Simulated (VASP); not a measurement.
The system is Y3N (L12 type).

```
N Y
1.0
     4.60946    0.00000    0.00000
     0.00000    4.60946    0.00000
     0.00000    0.00000    4.60946
N Y
1 3
Cartesian
  0.0000 0.0000 0.0000
  0.0000 2.3047 2.3047
  2.3047 0.0000 2.3047
  2.3047 2.3047 0.0000
```

- Program: VASP 6.6.1
- Task: relaxation of cell and atoms
- Functional: PBE
- Potentials or basis: VASP PAW PBE potentials, release 64 (N, Y_sv)
- Cutoff: 600 eV
- k mesh: 8 × 8 × 8
- Occupations: fermi-dirac, width 0.05 eV
- Spin: no spin polarisation

At the start: pressure -4.1 GPa; volume 24.48 Å³/atom.

Problem. How do energy, volume and symmetry change on relaxing?

Solution. Over 4 steps the energy falls by 41.3 meV/atom and the volume is 21.64 Å³/atom (-11.6 %); space group Pm-3m (No. 221, to 0.1 Å) before and after.

Step by step:
```tsv
step	energy change (eV)	largest force (eV/Å)	pressure (GPa)	volume (Å³)
1	0.0000	0.0000	-4.09	97.94
2	-0.1531	0.0000	-1.32	89.35
3	-0.1650	0.0000	-0.10	86.78
4	-0.1651	0.0000	-0.01	86.56
```

Final structure:
```xyz
4
Lattice="4.4236 0.0000 0.0000 0.0000 4.4236 0.0000 0.0000 0.0000 4.4236" Properties=species:S:1:pos:R:3 pbc="T T T"
N     0.0000    0.0000    0.0000
Y     0.0000    2.2118    2.2118
Y     2.2118    0.0000    2.2118
Y     2.2118    2.2118    0.0000
```

Caveat: the highest band isn't always empty, so the run may have too few bands.

Time and hardware: the PBE cell relaxation behind this (4 atoms in its input) needed 3 min (wall time) on one MPI rank of Intel Xeon 6975P-C (Granite Rapids). Launch command: `mpirun -np 1 vasp_std > vasp.out`. The host was shared, so the time is rough.

Refining the calculation:

The output of the VASP run above holds a warning:

```
Your highest band is occupied at some k-points! Unless you are
performing a calculation for an insulator or semiconductor, without
unoccupied bands, you have included TOO FEW BANDS!! Please increase
the parameter NBANDS in file INCAR to ensure that the highest band
is unoccupied at all k-points. It is always recommended to include
a few unoccupied bands to accelerate the convergence of
molecular-dynamics runs (even for insulators or semiconductors),
since the presence of unoccupied bands improves wavefunction
prediction and helps to suppress 'band-crossings'.
```

With 23 bands the highest one wasn't always empty. A run without an empty band can't tell whether further states should be occupied, and if they should, its results are off.

So the calculation was run again with this line in the INCAR, and nothing else changed:

```
NBANDS = 33
```

The warning no longer appears.

|  | first run | second run |
| --- | --- | --- |
| relaxed volume per atom (Å³) | 21.64 | 21.63 |
| relaxed length of the first cell vector (Å) | 4.424 | 4.423 |

Here the values hardly move, which could only be known by checking.

Both runs used VASP 6.6.1, the later one in a build with local bug fixes. The second took 281 s on one core of an Intel Xeon 6975P-C, on a shared host.
